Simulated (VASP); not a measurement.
Te: relaxation of cell and atoms with PBE

The system is Te.

```
Te
1.0
     7.50685    0.00000    0.00000
     0.00000    7.50685    0.00000
     0.00000    0.00000    2.75265
Te
6
Direct
  0.17680 0.32320 0.00000
  0.32320 0.82320 0.00000
  0.82320 0.67680 0.00000
  0.67680 0.17680 0.00000
  0.00000 0.00000 0.00000
  0.50000 0.50000 0.00000
```

The cell was generated, and may not be a known phase.

```yaml
Program: VASP 6.6.1
Task: relaxation of cell and atoms
Functional: PBE
Potentials_or_basis: VASP PAW PBE potentials, release 64 (Te)
Cutoff: 600 eV
k_mesh: 2 × 2 × 6
Occupations: gaussian, width 0.1 eV
Spin: no spin polarisation
Dipole_correction: no
Further_INCAR_settings: ALGO = Normal; EDIFF = 1e-06; IBRION = 2; EDIFFG = -0.04; NSW = 90; ISIF = 3
```

| Property | Result |
| --- | --- |
| Relaxed volume | 38.57 Å³/atom |
| Relaxed cell | a = 8.630 Å, b = 8.630 Å, c = 3.107 Å, α = 90.00°, β = 90.00°, γ = 90.00° |
| Space group after relaxing (to 0.1 Å) | P4/mbm (No. 127) |
| Energy gained by relaxing | 783.6 meV/atom |
| Ionic steps | 31 |
| Pressure after relaxing | 0.1 GPa |
| Largest force after relaxing | 0.013 eV/Å |

Forces in eV/Å, atoms in the order of the input:
```
Te   0.009 -0.009  0.000
Te  -0.009 -0.009  0.000
Te  -0.009  0.009  0.000
Te   0.009  0.009  0.000
Te   0.000  0.000  0.000
Te   0.000  0.000  0.000
```

The path:
| step | energy change (eV) | largest force (eV/Å) | pressure (GPa) | volume (Å³) |
| --- | --- | --- | --- | --- |
| 1 | 0.0000 | 0.9141 | 31.48 | 155.12 |
| 2 | -2.1957 | 0.3083 | -6.06 | 298.68 |
| 3 | -4.5160 | 0.0745 | -0.26 | 217.36 |
| 4 | -4.5196 | 0.0635 | 0.05 | 215.76 |
| 5 | -4.5202 | 0.0540 | 0.32 | 214.42 |
| 6 | -4.5442 | 0.1069 | 0.06 | 216.52 |
| 7 | -4.5459 | 0.0974 | 0.10 | 216.08 |
| 8 | -4.5477 | 0.0997 | -0.01 | 216.73 |
| 9 | -4.5506 | 0.1075 | -0.33 | 218.69 |
| 10 | -4.5515 | 0.1065 | -0.32 | 218.68 |
| 11 | -4.5542 | 0.1047 | -0.29 | 218.66 |
| 12 | -4.5593 | 0.1001 | -0.22 | 218.61 |
| 13 | -4.5688 | 0.0891 | -0.07 | 218.52 |
| 14 | -4.5828 | 0.0548 | 0.22 | 218.33 |
| 15 | -4.5892 | 0.0029 | 0.85 | 217.94 |
| 16 | -4.5906 | 0.0027 | 0.82 | 218.23 |
| 17 | -4.5946 | 0.0017 | 0.75 | 219.13 |
| 18 | -4.6023 | 0.0086 | 0.57 | 220.92 |
| 19 | -4.6215 | 0.0539 | 0.23 | 224.52 |
| 20 | -4.6616 | 0.0691 | -0.53 | 231.85 |
| 21 | -4.6041 | 0.0248 | -2.08 | 246.93 |
| 22 | -4.6681 | 0.0586 | -0.82 | 234.75 |
| 23 | -4.6725 | 0.0530 | -0.87 | 235.59 |
| 24 | -4.6761 | 0.0458 | -0.93 | 236.72 |
| 25 | -4.6746 | 0.0319 | -1.09 | 239.00 |
| 26 | -4.6770 | 0.0408 | -0.98 | 237.51 |
| 27 | -4.6853 | 0.0355 | -0.78 | 236.33 |
| 28 | -4.6978 | 0.0231 | -0.23 | 233.29 |
| 29 | -4.6993 | 0.0178 | 0.04 | 231.85 |
| 30 | -4.7009 | 0.0157 | 0.06 | 231.64 |
| 31 | -4.7015 | 0.0131 | 0.09 | 231.42 |

Final structure:
```
Te
1.0
     8.63040    0.00000    0.00000
     0.00000    8.63040    0.00000
     0.00000    0.00000    3.10693
Te
6
Direct
  0.23621 0.26379 0.00000
  0.26379 0.76379 0.00000
  0.76379 0.73621 0.00000
  0.73621 0.23621 0.00000
  0.00000 0.00000 0.00000
  0.50000 0.50000 0.00000
```

Levels at points of the mesh, in eV from the Fermi level:
```csv
k point,band 15,band 16,band 17,band 18,band 19,band 20,band 21,band 22
"(0.00, 0.00, 0.00)",-1.57,-0.86,2.09,2.90,2.91,2.91,3.46,3.46
"(0.50, 0.00, 0.00)",0.85,0.85,1.03,1.03,2.37,2.37,3.56,3.56
"(0.50, 0.50, 0.00)",-1.25,-1.25,2.39,2.39,2.87,2.87,3.46,3.46
"(0.00, 0.00, 0.50)",-1.07,-0.55,-0.46,-0.46,0.23,0.23,0.36,0.85
"(0.50, 0.00, 0.50)",-2.65,-2.65,-0.50,-0.50,0.46,0.46,2.55,2.55
"(0.50, 0.50, 0.50)",-0.96,-0.96,-0.20,-0.20,-0.09,-0.09,0.56,0.56
```

Run time: 12 min on 1 thread of Intel(R) Xeon(R) Platinum 8488C (Sapphire Rapids), with other jobs on the host, peak memory 0.3 GiB.

Caveat: the k points lie up to 0.36 Å⁻¹ apart in the final cell; the volume moved by over 15 % at a fixed basis, so the end points are rough; the highest band isn't always empty, so the run may have too few bands; spin-orbit coupling is left out, which moves the levels of the heavy elements.

Follow-up:

There is a warning in the output of the VASP run above:

```
Your highest band is occupied at some k-points! Unless you are
performing a calculation for an insulator or semiconductor, without
unoccupied bands, you have included TOO FEW BANDS!! Please increase
the parameter NBANDS in file INCAR to ensure that the highest band
is unoccupied at all k-points. It is always recommended to include
a few unoccupied bands to accelerate the convergence of
molecular-dynamics runs (even for insulators or semiconductors),
since the presence of unoccupied bands improves wavefunction
prediction and helps to suppress 'band-crossings'.
```

With 22 bands the highest one wasn't always empty. A run without an empty band can't tell whether further states should be occupied, and if they should, its results are off.

The run was repeated with this line in the INCAR, and nothing else changed:

```
NBANDS = 31
```

The warning no longer appears.

|  | first run | second run |
| --- | --- | --- |
| relaxed volume per atom (Å³) | 38.57 | 38.51 |
| relaxed length of the first cell vector (Å) | 8.630 | 8.626 |
| relaxed length of the third cell vector (Å) | 3.107 | 3.106 |

Here the values hardly move, which could only be known by checking.

Both runs used VASP 6.6.1, the later one in a build with local bug fixes. The second took 11 min on one core of an Intel Xeon 6975P-C, on a shared host.

The run was started with:

```sh
cat potpaw_PBE.64/Te/POTCAR > POTCAR
mpirun -np 1 vasp_std > vasp.out
```
